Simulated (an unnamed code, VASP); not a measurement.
## TiTe2 in two plane-wave programs

Aim: how closely do two programs agree when they are given the same cell, functional and k mesh? Of the first pair: The structure shown is the end of the unnamed-code relaxation below.

Method: plane waves, with VASP 6.6.1 beside it; PBE, in the unnamed code.

## (1) Set-up

The cell holds 3 atoms: 1 Ti and 2 Te. Its edges and angles: a = 3.748 Å, b = 3.748 Å, c = 31.000 Å, α = 90.0°, β = 90.0°, γ = 120.0°. Vacuum lies along c.

As a file:

```cif
data_structure
_symmetry_space_group_name_H-M 'P 1'
_symmetry_Int_Tables_number 1
_cell_length_a 3.7479
_cell_length_b 3.7479
_cell_length_c 31.0000
_cell_angle_alpha 90.000
_cell_angle_beta 90.000
_cell_angle_gamma 120.000
_cell_volume 377.10
loop_
_atom_site_label
_atom_site_type_symbol
_atom_site_fract_x
_atom_site_fract_y
_atom_site_fract_z
_atom_site_occupancy
Ti1 Ti 0.33333 0.66667 0.32258 1
Te2 Te 0.66667 0.33333 0.38020 1
Te3 Te 0.66667 0.33333 0.26496 1
```

## (2) the unnamed code: relaxation, PBE

The unnamed code runs on its PAW soft_1 files.

This run makes the geometry at which the two programs are then compared.

Contents of input.yaml:

```yaml
crystal:
  lattice:
    - [3.7477308129, 0.0, 0.0]
    - [-1.8738654064, 3.2456300905, 0.0]
    - [0.0, 0.0, 31.0]
  atoms:
    - { symbol: Ti, position: [0.3333333333, 0.6666666667, 0.3225806452] }
    - { symbol: Te, position: [0.6666666667, 0.3333333333, 0.3802017248] }
    - { symbol: Te, position: [0.6666666667, 0.3333333333, 0.2649595655] }
  periodic: [true, true, false]
kpoints:
  mp_grid: { grid: [12, 12, 1] }
hamiltonian:
  xc: pbe
  pseudopotentials: { kind: paw, paw: { folder: soft_1 } }
scf:
  occupations: { method: gaussian, width: 0.01 }
output:
  forces: true
  stress: true
  eigenvalues: true
  write_density: true
  write_potential: true
  elf: true
  volumetric_format: npy
relax:
  adjacent_minimum: "off"
  f_tol: 0.001
  max_steps: 60
  cell: { stress_2d_tol: 0.002 }
```

On the command line:

```sh
$ dft run input.yaml --threads 4 --pin off --max-ram 16384MiB --backend cpu --events-out ev --progress --plain --runs-dir out
```

Some long numbers in the logs are rounded to 6 decimals here.

The log of the run:

```text
Engine: dft, aarch64-unknown-linux-gnu
Pseudopotentials: kind: paw
Pseudopotential: Ti, paw, valence charge 12, recommended cutoff 420 eV (normal), soft_1/Ti.paw
Pseudopotential: Te, paw, valence charge 16, recommended cutoff 420 eV (normal), soft_1/Te.paw
Functional definition: PBE
  parameter kappa = 0.804
  parameter beta = 0.066725
  exchange = pbe_x(kappa = kappa, mu = beta*pi^2/3)
  correlation = pbe_c(beta = beta)
Crystal: 3 atoms, lattice volume = 377.076 Å³
Basis set: ecut = 420 eV, 7399 PW (Γ), exchange–correlation on 54×54×432 points (8 copies of the dense FFT grid, shifted against one another)
Bands: 27, of which v1, the nominal top of the filled ones, is band 22 counted from 1 (21 counted from 0)
Symmetry: 12 space group operations
Space group: P-6m2 (ITA 187), of the structure as read, at distance tolerance 7.2e-5 Å
k-points: 19 of 144 (time reversal used)
Non-local potential: Ti, projectors of the file, l = 0: 3, l = 1: 2, l = 2: 3, l = 3: 1
Non-local potential: Te, projectors of the file, l = 0: 2, l = 1: 2, l = 2: 2, l = 3: 1
PAW form: soft (Blöchl's): semilocal exchange-correlation on the pseudo side does not see the compensation charge
PAW one-centre angular grid: Ti, 590 points (default); XC on 64 Gauss nodes
PAW one-centre angular grid: Te, 590 points (default); XC on 64 Gauss nodes
Initial density: superposition of atomic densities (neutral atoms: chi_scale 0, normalization atom)
Initial wavefunctions: pseudopotential atomic-orbital guess
Functional: x = pbe(κ = 0.804, μ = 0.219515), c = pbe(β = 0.066725)
iter 1 solved again at ethr=2.93e-3 eV; its pass at ethr=3.10e-3 eV (dr2=1.29e0 eV) is discarded
SCF iter   1: F=—  HF=-16461.799592 eV  |F-HF|=—  |Δ(HF+E_count)|=         —  Δρ=1.46e-2  dr2=1.28e0  ethr=2.93e-3  ⟨swp⟩=1.5  Hψ=4420  notcnv=0
preconditioner: auto → Resta (q_TF=auto, 1.907 Å⁻¹)  ε∞=2.6  [insulator: Δε(μ)=0.154 eV  Ē_g=6.142 eV  σ=0.010 eV  W_gap=1.00  n_scr=18 (ndim 8)  ℏωp=7.6 eV  f_vac=0.744  D(μ)=0.00/eV (n_scr^D=0)  ε∞_Penn≈2.6  vacuum switching on, ρ_ref=2.7e-3 e/Å³]
SCF iter   2: F=—  HF=-16461.567830 eV  |F-HF|=—  |Δ(HF+E_count)|=   2.32e-1  Δρ=8.30e-3  dr2=2.75e-1  ethr=2.92e-3  ⟨swp⟩=3.1  Hψ=923  notcnv=0
SCF iter   3: F=—  HF=-16461.641242 eV  |F-HF|=—  |Δ(HF+E_count)|=   7.34e-2  Δρ=1.16e-2  dr2=1.13e0  ethr=6.25e-4  ⟨swp⟩=3.9  Hψ=1120  notcnv=0  defer=7  recentre
SCF iter   4: F=—  HF=-16461.551188 eV  |F-HF|=—  |Δ(HF+E_count)|=   9.01e-2  Δρ=3.38e-3  dr2=8.82e-2  ethr=6.25e-4  ⟨swp⟩=3.8  Hψ=909  notcnv=0  defer=19
SCF iter   5: F=—  HF=-16461.545684 eV  |F-HF|=—  |Δ(HF+E_count)|=   5.50e-3  Δρ=4.36e-4  dr2=1.08e-3  ethr=2.00e-4  ⟨swp⟩=2.7  Hψ=757  notcnv=0  defer=19
SCF iter   6: F=—  HF=-16461.545782 eV  |F-HF|=—  |Δ(HF+E_count)|=   9.77e-5  Δρ=1.87e-4  dr2=4.15e-4  ethr=2.46e-6  ⟨swp⟩=3.8  Hψ=1231  notcnv=0  defer=19
SCF iter   7: F=—  HF=-16461.545767 eV  |F-HF|=—  |Δ(HF+E_count)|=   1.55e-5  Δρ=5.14e-5  dr2=1.94e-5  ethr=9.44e-7  ⟨swp⟩=2.4  Hψ=616  notcnv=0  defer=19
SCF iter   8: F=—  HF=-16461.545828 eV  |F-HF|=—  |Δ(HF+E_count)|=   6.11e-5  Δρ=1.97e-5  dr2=5.88e-6  ethr=4.40e-8  ⟨swp⟩=3.4  Hψ=1046  notcnv=0  defer=19
SCF iter   9: F=—  HF=-16461.545827 eV  |F-HF|=—  |Δ(HF+E_count)|=   5.86e-7  Δρ=2.91e-6  dr2=1.02e-7  ethr=2.27e-10  ⟨swp⟩=23.4  Hψ=5662  notcnv=0
iter 10 did not close the SCF: its close was put off until two iterations running show no level that it waits for move by more than its bar (scf_convergence_deferred on its scf_iter line)
SCF iter  10: F=-16461.545827 eV  HF=-16461.545827 eV  |F-HF|=1.57e-9  |Δ(HF+E_count)|=   5.42e-9  Δρ=4.63e-7  dr2=2.72e-9  ethr=2.27e-10  ⟨swp⟩=11.9  Hψ=3419  notcnv=0
SCF iter  11: F=-16461.545827 eV  HF=-16461.545827 eV  |F-HF|=4.44e-10  |Δ(HF+E_count)|=  5.89e-10  Δρ=2.40e-7  dr2=5.13e-10  ethr=6.17e-12  ⟨swp⟩=8.0  Hψ=3262  notcnv=0
SCF 1 converged in 11 iterations: F = -16461.545827 eV  dr2 = 5.13e-10
  greatest PAW one-centre occupation: 0.999 electrons in one spin orbital (limit 2), on the Ti atom at site 0 (counted from 0), in its partial waves of l = 0
relax step   1: F+E_penalty+E_count = -16461.54582707 eV  Δ(F+E_penalty+E_count) = +0.000e0 eV  max|allowed force component| = 1.569e-4 eV/Å  Δτ_max = 0.0000 Å  P = +0.003 N/m  Ω = 377.076 Å³  fix = [c, alpha, beta]  reactions: c +0.000 N/m  (11 SCF iters, dr2 threshold 1.00e-7 eV, accepted)
[...]
relax step   2: F+E_penalty+E_count = -16461.54582602 eV  Δ(F+E_penalty+E_count) = +1.056e-6 eV  max|allowed force component| = 5.945e-4 eV/Å  Δτ_max = 0.0001 Å  P = +0.001 N/m  Ω = 377.104 Å³  energy of the carried Pulay correction = -1.104e-6 eV  fix = [c, alpha, beta]  reactions: c +0.000 N/m  (7 SCF iters, dr2 threshold 8.76e-12 eV, accepted)
[...]
relax step   3: F+E_penalty+E_count = -16461.54582808 eV  Δ(F+E_penalty+E_count) = -2.066e-6 eV  max|allowed force component| = 5.941e-4 eV/Å  Δτ_max = 0.0000 Å  P = +0.001 N/m  Ω = 377.104 Å³  fix = [c, alpha, beta]  reactions: c +0.000 N/m  stress off target by 8.87e-4 N/m on what of the cell is left free  SCF on the basis re-selected at this cell (its energy is not comparable with the rows above)  (11 SCF iters)
basis re-selected at this cell: Δ(F+E_penalty+E_count) = -2.066e-6 eV, ΔP = -0.000 N/m vs the last step (what re-selecting the basis moved, of the pressure what is left beyond the Pulay correction that the steps carried, after the strain that the cell walked since its last selection, with what the two solves' SCF thresholds leave and, on support functions, any second-order correction that the steps lacked; it is no m [...]
SCF converged after 11 iterations
Free energy (F): -16461.545828 eV
Harris-Foulkes:  -16461.545828 eV  (|F-HF|=8.37e-11)
Internal energy: -16461.545828 eV  (E = F + TS)
E sigma→0 (E₀):  -16461.545828 eV
Fermi energy:    -5.220745 eV
--- Per-component energies (eV) ---
  E_band       = -1331.117674
  E_kinetic    = 623.631884
  E_local      = -89154.618674  (includes V_loc(G=0)·N_el)
  E_nonlocal   = 193.558482
  E_hartree    = 44161.001860
  E_xc         = -360.120903
  E_vxc        = -348.017583  (∫ρ·V_xc dr)
  E_paw        = -10385.842185  (= ΣΔE_a)
  E_vpaw       = -967.675563  (= ΣTr[D̂ρ^β])
  E_aug_tail   = 0.000107  (compensation charges beyond the density's cutoff)
  E_ewald      = 38460.843599
  E_smearing   = -0.000000  (= −TS)
  E_closure    = -0.000000  (closes the sum)
  Σ components = -16461.545828   (vs F -16461.545828, Δ=0.00e0)
--- Forces (eV/Å), atoms counted from 1 ---
  atom   1  Ti     0.00000000     0.00000000     0.00000000
  atom   2  Te     0.00000000    -0.00000000     0.00059406
  atom   3  Te     0.00000000    -0.00000000    -0.00059406
  max |Σ_I F_I| component: 6.01e-17 eV/Å
--- 2D stress c σ (N/m, compression-positive) ---
        0.000887      -0.000000       0.000000
       -0.000000       0.000887       0.000000
        0.000000       0.000000       0.000000
  P = ½ c Tr σ = 0.0009 N/m
--- Band table (eV; the first three rows and the last of 19) ---
  k-point 0: bands = [... 18 lower, -6.0419, -6.0419, -5.3114, -5.3114, -4.4279, -2.5085, -2.5085, -2.3714, ... 1 higher]
  k-point 1: bands = [... 18 lower, -6.2928, -6.0115, -5.4231, -5.4116, -4.4597, -2.7871, -2.7085, -2.5154, ... 1 higher]
  k-point 2: bands = [... 18 lower, -6.5200, -5.9296, -5.7232, -5.6958, -4.5956, -3.1626, -3.0944, -2.8498, ... 1 higher]
  k-point 18: bands = [... 18 lower, -8.4434, -7.6616, -7.6443, -5.9871, -4.4782, -3.7779, -3.0216, -2.9914, ... 1 higher]
--- Relaxed structure (2 steps of the walk, 2 accepted, 1 SCFs on fresh bases) ---
  F+E_penalty+E_count = -16461.54582808 eV   max|allowed force component| = 5.941e-4 eV/Å   (the final SCF, on the basis selected at the relaxed cell)
  cell:  # Å, volume = 377.1039 Å³
    - [3.747869, -2.886864464426129e-11, 0.0]
    - [-1.873934, 3.245749, 0.0]
    - [0.0, 0.0, 31.0]
  atoms:
    - { symbol: Ti, position: [0.333333, 0.666667, 0.322581] }
    - { symbol: Te, position: [0.666667, 0.333333, 0.380198] }
    - { symbol: Te, position: [0.666667, 0.333333, 0.264963] }
```

Elapsed: 21 s, on 4 threads of Arm Neoverse V1, shared host; peak memory 0.72 GiB.

In the SCF lines HF is the Harris–Foulkes energy and dr2 the Hartree energy of the density residual, in eV; the loop may stop once dr2 is under the threshold and the program's other checks hold. Hψ counts applications of the Hamiltonian.

## (3) VASP: single point, PBE, pair 1

The same cell, functional, mesh and smearing now go to VASP, with its own data sets.

Lines of VASP's logs that name or quote its potential files are left out.

Contents of INCAR:

```
SYSTEM = TiTe2
PREC = Accurate
ENCUT = 400
EDIFF = 1E-06
NELM = 120
ISMEAR = 0
SIGMA = 0.01
LREAL = .FALSE.
ALGO = Normal
GGA = PE
NBANDS = 18
LASPH = .TRUE.
LORBIT = 11
LWAVE = .FALSE.
LCHARG = .FALSE.
ISIF = 2
LDIPOL = .TRUE.
IDIPOL = 3
DIPOL = 0.5 0.5 0.323
LVHAR = .TRUE.
GGA_COMPAT = .FALSE.
EFERMI = MIDGAP
NELMDL = -8
KPAR = 2
```

Contents of POSCAR:

```
TiTe2
1.0
    3.7478685862      0.0000000000      0.0000000000
   -1.8739342931      3.2457494057      0.0000000000
    0.0000000000      0.0000000000     31.0000000000
Ti Te
1 2
Direct
    0.3333333333      0.6666666667      0.3225806452
    0.6666666666      0.3333333334      0.3801980962
    0.6666666666      0.3333333334      0.2649631941
```

Contents of KPOINTS:

```
Automatic mesh
0
Gamma
12 12 1
0 0 0
```

The projector-augmented-wave data sets are Ti_sv and Te (PBE family, release 64).

On the command line:

```sh
$ mpirun -np 2 vasp_std
```

The log of the run:

```text
[banner, memory and clock lines left out]
running    2 mpi-ranks, on    1 nodes
 distrk:  each k-point on    1 cores,    2 groups
 distr:  one band on    1 cores,    1 groups

 POSCAR found type information on POSCAR TiTe
 POSCAR found :  2 types and       3 ions
 LDA part: xc-table for (Slater+PW92), standard interpolation
 POSCAR, INCAR and KPOINTS ok, starting setup
 FFT: planning ... GRIDC
 FFT: planning ... GRID_SOFT
 FFT: planning ... GRID
 WAVECAR not read
 entering main loop
       N       E                     dE             d eps       ncg     rms          rms(c)
DAV:   1     0.140024638262E+03    0.14002E+03   -0.92914E+03   844   0.800E+02
DAV:   2     0.793547337171E+00   -0.13923E+03   -0.13590E+03   902   0.212E+02
DAV:   3    -0.172259167092E+02   -0.18019E+02   -0.17907E+02  1300   0.679E+01
DAV:   4    -0.181599249667E+02   -0.93401E+00   -0.92952E+00   914   0.155E+01
DAV:   5    -0.182477252256E+02   -0.87800E-01   -0.87727E-01  1066   0.370E+00
DAV:   6    -0.182484248356E+02   -0.69961E-03   -0.69950E-03   934   0.442E-01
DAV:   7    -0.182484501589E+02   -0.25323E-04   -0.25323E-04  1034   0.705E-02
DAV:   8    -0.182484503543E+02   -0.19543E-06   -0.19541E-06   950   0.709E-03    0.119E+01
DAV:   9    -0.188552630785E+02   -0.60681E+00   -0.42975E+01   810   0.397E+01    0.175E+01
DAV:  10    -0.164696646293E+02    0.23856E+01   -0.50975E+01   904   0.396E+01    0.674E+00
DAV:  11    -0.160047269392E+02    0.46494E+00   -0.14780E+00   776   0.828E+00    0.318E+00
DAV:  12    -0.158935707393E+02    0.11116E+00   -0.12480E+00   974   0.727E+00    0.169E+00
DAV:  13    -0.158905337433E+02    0.30370E-02   -0.32566E-01   770   0.449E+00    0.103E+00
DAV:  14    -0.158788820207E+02    0.11652E-01   -0.77172E-02   744   0.212E+00    0.257E-01
[...]
DAV:  19    -0.158789037422E+02   -0.10384E-03   -0.12125E-04   798   0.648E-02    0.208E-02
DAV:  20    -0.158789722749E+02   -0.68533E-04   -0.16951E-05   836   0.212E-02    0.310E-02
DAV:  21    -0.158790637760E+02   -0.91501E-04   -0.39394E-06   666   0.803E-03    0.143E-02
DAV:  22    -0.158790964919E+02   -0.32716E-04   -0.47168E-06   736   0.134E-02    0.588E-03
DAV:  23    -0.158791249710E+02   -0.28479E-04   -0.32494E-06   700   0.929E-03    0.508E-03
DAV:  24    -0.158791308463E+02   -0.58753E-05   -0.19398E-07   564   0.245E-03    0.514E-03
DAV:  25    -0.158791345807E+02   -0.37344E-05   -0.96365E-08   508   0.133E-03    0.247E-03
DAV:  26    -0.158791354317E+02   -0.85099E-06   -0.97132E-08   402   0.212E-03
   1 F= -.15879135E+02 E0= -.15879135E+02  d E =-.841311E-39
```

From OUTCAR (step 3):

```text
ion  position               nearest neighbor table
   1  0.333  0.667  0.323-   2 2.81   2 2.81   2 2.81   3 2.81   3 2.81   3 2.81
   2  0.667  0.333  0.380-   1 2.81   1 2.81   1 2.81   3 3.57
   3  0.667  0.333  0.265-   1 2.81   1 2.81   1 2.81   2 3.57

  LATTYP: Found a hexagonal cell.
 ALAT       =     3.7478685862
 C/A-ratio  =     8.2713679221

 Subroutine GETGRP returns: Found 12 space group operations
 (whereof  6 operations were pure point group operations)

The static configuration has the point symmetry C_3v.
 The point group associated with its full space group is D_3h.

 Found     19 irreducible k-points:

   k-points           NKPTS =     19   k-points in BZ     NKDIM =     19   number of bands    NBANDS=     18

   dimension x,y,z NGX =    24 NGY =   24 NGZ =  210
   dimension x,y,z NGXF=    48 NGYF=   48 NGZF=  420

   ENCUT  =  400.0 eV  29.40 Ry    5.42 a.u.   6.11  6.11 50.55*2*pi/ulx,y,z

   NELECT =      24.0000    total number of electrons

 k-points in reciprocal lattice and weights: Automatic mesh
   0.00000000  0.00000000  0.00000000       0.007
   0.08333333  0.00000000  0.00000000       0.042
   0.16666667  0.00000000  0.00000000       0.042
   0.25000000  0.00000000  0.00000000       0.042
   0.33333333 -0.00000000  0.00000000       0.042
   0.41666667  0.00000000  0.00000000       0.042
   0.50000000  0.00000000  0.00000000       0.021
   0.08333333  0.08333333  0.00000000       0.042
   0.16666667  0.08333333  0.00000000       0.083
[...]
0.33333333  0.25000000  0.00000000       0.083
   0.33333333  0.33333333  0.00000000       0.014

 dipolmoment           0.000000      0.000000      0.000008 electrons x Angstroem

 average (electrostatic) potential at core
       1 -84.0035       2 -96.4334       3 -96.4334

 E-fermi :  -2.7221

 k-point     1 :       0.0000    0.0000    0.0000
  band No.  band energies     occupation
    ...
      8      -3.7585      2.00000
      9      -3.5468      2.00000
     10      -3.5468      2.00000
     11      -2.8126      2.00000
     12      -2.8126      2.00000
     13      -1.9256      0.00000
     14      -0.0074      0.00000
     15      -0.0074      0.00000
     16       0.1302      0.00000
     17       0.1302      0.00000
    ...

 k-point     2 :       0.0833    0.0000    0.0000
  band No.  band energies     occupation
    ...
      8      -3.8022      2.00000
      9      -3.7967      2.00000
     10      -3.5163      2.00000
     11      -2.9242      2.00000
     12      -2.9107      2.00000
     13      -1.9576      0.00000
     14      -0.2869      0.00000
     15      -0.2081      0.00000
     16      -0.0146      0.00000
     17       0.0554      0.00000
    ...

 k-point     3 :       0.1667    0.0000    0.0000
  band No.  band energies     occupation
    ...
      8      -4.4706      2.00000
      9      -4.0188      2.00000
     10      -3.4340      2.00000
     11      -3.2165      2.00000
     12      -3.1967      2.00000
     13      -2.0947      0.00000
     14      -0.6639      0.00000
     15      -0.5964      0.00000
     16      -0.3507      0.00000
     17       0.1932      0.00000
    ...

  Total       -0.0621801     -0.0621801     -0.0123714      0.0000000      0.0000000      0.0000000
  in kB       -0.2641804     -0.2641804     -0.0525617      0.0000000      0.0000000      0.0000000
  external PRESSURE =      -0.1936409 kB  Pullay stress =       0.0000000 kB

  energy-cutoff  :      400.00
  volume of cell :      377.10
      direct lattice vectors                 reciprocal lattice vectors
     3.747868586  0.000000000  0.000000000     0.266818320  0.154047629  0.000000000
    -1.873934293  3.245749406  0.000000000     0.000000000  0.308095258  0.000000000
     0.000000000  0.000000000 31.000000000     0.000000000  0.000000000  0.032258065

 POSITION                                       TOTAL-FORCE (eV/Angst)
 -----------------------------------------------------------------------------------
     -0.00000      2.16383     10.00000        -0.000000      0.000000     -0.000000
      1.87393      1.08192     11.78614         0.000000     -0.000000      0.017524
      1.87393      1.08192      8.21386         0.000000     -0.000000     -0.017524
 -----------------------------------------------------------------------------------
    total drift:                                0.000001     -0.000000      0.000106

  FREE ENERGIE OF THE ION-ELECTRON SYSTEM (eV)
  ---------------------------------------------------
  free  energy   TOTEN  =       -15.8791354317 eV

  energy  without entropy=      -15.8791354317  energy(sigma->0) =      -15.87913543

 vacuum level on the upper side and lower side of the slab         2.508         2.508

 total charge
# of ion       s       p       d       tot
------------------------------------------
    1        2.160   6.109   1.866  10.135
    2        1.382   2.000   0.033   3.415
    3        1.382   2.000   0.033   3.415
--------------------------------------------------
tot          4.924  10.110   1.931  16.965

[... 3 further parts left out ...]
```

This run has no spin polarisation, so a moment on Ti, if there is one, isn't seen. The gap is read on the k-mesh alone, so it is an upper bound where the band edges lie off the mesh.

## (4) Comparison

Known differences besides the potentials themselves: the unnamed code cuts the interaction across the vacuum, VASP repeats the sheet with a dipole correction (LDIPOL); the data sets hold 44 valence electrons in the unnamed code (on its PAW soft_1 files) and 24 in VASP; the cutoff is 420 eV in the unnamed code and 400 eV in VASP. Total energies have different zeros and are not compared.

The two programs side by side:

```
              quantity  unnamed  VASP  difference
gap on the k mesh (eV)   0.182  0.181      +0.001
```

The largest component of a force difference here is 17 meV/Å. A gap on the mesh is an upper bound, since the band edges may lie between its points. Where the cell holds vacuum, a pressure given here is an average over it and none of the material.

## (5) the unnamed code: relaxation, PBE

This run makes the geometry at which the two programs are then compared.

The structure compared here is the end of the unnamed-code relaxation.

input.yaml, the sections that differ from step 2:

```yaml
crystal:
  lattice:
    - [3.73, 0.0, 0.0]
    - [-1.865, 3.23027, 0.0]
    - [0.0, 0.0, 20.0]
  atoms:
    - { symbol: Ti, position: [0.333333, 0.666667, 0.5] }
    - { symbol: Te, position: [0.666667, 0.333333, 0.59] }
    - { symbol: Te, position: [0.666667, 0.333333, 0.41] }
  periodic: [true, true, false]
relax:
  adjacent_minimum: "off"
  f_tol: 0.005
  max_steps: 80
  cell: { stress_2d_tol: 0.02 }
# kpoints, hamiltonian, scf, output: as in step 2
```

On the command line:

```sh
$ dft run input.yaml --threads 4 --pin off --max-ram 16384MiB --backend cpu --events-out ev --progress --plain --runs-dir out
```

The log of the run:

```text
[...]
--- Band table (eV; the first three rows and the last of 19) ---
[...]
--- Relaxed structure (5 steps of the walk, 4 accepted, 1 SCFs on fresh bases) ---
[...]
cell:  # Å, volume = 377.0762 Å³
    - [3.747731, 0, 0]
    - [-1.873865, 3.245630, 0]
    - [0, 0, 31.0]
  atoms:
    - { symbol: Ti, position: [0.333333, 0.666667, 0.322581] }
    - { symbol: Te, position: [0.666667, 0.333333, 0.380202] }
    - { symbol: Te, position: [0.666667, 0.333333, 0.264960] }
[key lines of the parts left out:]
SCF converged after 8 iterations
Free energy (F): -16461.545827 eV
Fermi energy:    -5.220425 eV
P = ½ c Tr σ = 0.0026 N/m
```

It took 38 s on 4 threads of Arm Neoverse V1, shared host; peak memory 0.73 GiB.

[end of part 1 of 2]

[Lines on the potential files, build, host, timing and source positions are cut from VASP's logs without a mark.]

[Logs are printed without paths, hosts, clocks, repeated set-up lines and the standing remarks that a program may print on its own settings, such as how far it seeks lower states.]

[Hosts, paths, dates, database ids (printed as entryN), source tags and the programs' standing remarks are cut or masked in the printed files.]

[VASP runs that did not converge can be left out without a line of their own.]
